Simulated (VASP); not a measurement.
The system is LiS3.

```
CELL_PARAMETERS angstrom
5.38164 0.00000 0.00000
0.00000 5.38164 0.00000
0.00000 0.00000 5.38164
ATOMIC_POSITIONS crystal
Li 0.00000 0.00000 0.00000
Li 0.50000 0.50000 0.50000
S 0.25000 0.00000 0.50000
S 0.75000 0.00000 0.50000
S 0.00000 0.50000 0.25000
S 0.00000 0.50000 0.75000
S 0.50000 0.75000 0.00000
S 0.50000 0.25000 0.00000
```

* Program: VASP 6.6.1
* Task: relaxation of cell and atoms
* Functional: PBE
* Potentials or basis: VASP PAW PBE potentials, release 64 (Li_sv, S)
* Cutoff: 600 eV
* k mesh: 4 × 4 × 4
* Occupations: gaussian, width 0.1 eV
* Spin: no spin polarisation

At the start: pressure -8.2 GPa; volume 19.48 Å³/atom.

**Question.** How do energy, volume and symmetry change on relaxing?

**Answer.** Over 4 steps the energy falls by 116.7 meV/atom and the volume is 15.73 Å³/atom (-19.3 %); space group Pm-3n (No. 223, to 0.05 Å).

Step by step:
```
step  energy change (eV)  largest force (eV/Å)  pressure (GPa)  volume (Å³)
   1              0.0000                0.0000           -8.24       155.86
   2             -0.8362                0.0000           -3.47       134.34
   3             -0.9323                0.0000           -0.41       126.74
   4             -0.9335                0.0000            0.03       125.81
```

Final structure:
```
Li S
1.0
     5.01073    0.00000    0.00000
     0.00000    5.01073    0.00000
     0.00000    0.00000    5.01073
Li S
2 6
Direct
  0.00000 0.00000 0.00000
  0.50000 0.50000 0.50000
  0.25000 0.00000 0.50000
  0.75000 0.00000 0.50000
  0.00000 0.50000 0.25000
  0.00000 0.50000 0.75000
  0.50000 0.75000 0.00000
  0.50000 0.25000 0.00000
```

Caveat: the cutoff is under 1.25 times the usual one of these potentials, so pressure, stress and relaxed cells hold a basis-set (Pulay) error; the volume moved by over 15 % at a fixed basis, so the end points are rough.

Run time: the PBE cell relaxation behind this (8 atoms in its input) took 2.6 min of wall time on one MPI rank of Intel Xeon 6975P-C. The command was `mpirun -np 1 vasp_std > vasp.out`. The host was shared, so the time is rough.

A closer look at the VASP input:

There is a warning in the output of the VASP run above:

```
Your highest band is occupied at some k-points! Unless you are
performing a calculation for an insulator or semiconductor, without
unoccupied bands, you have included TOO FEW BANDS!! Please increase
the parameter NBANDS in file INCAR to ensure that the highest band
is unoccupied at all k-points. It is always recommended to include
a few unoccupied bands to accelerate the convergence of
molecular-dynamics runs (even for insulators or semiconductors),
since the presence of unoccupied bands improves wavefunction
prediction and helps to suppress 'band-crossings'.
```

With 26 bands the highest one wasn't always empty. A run without an empty band can't tell whether further states should be occupied, and if they should, its results are off.

The run was repeated with this line in the INCAR, and nothing else changed:

```
NBANDS = 37
```

The warning no longer appears.

|  | first run | second run |
| --- | --- | --- |
| relaxed volume per atom (Å³) | 15.73 | 15.72 |
| relaxed length of the first cell vector (Å) | 5.011 | 5.010 |

Here the values hardly move, which could only be known by checking.

Both runs used VASP 6.6.1, the later one in a build with local bug fixes. The second took 158 s on one core of an Intel Xeon 6975P-C, on a shared host.
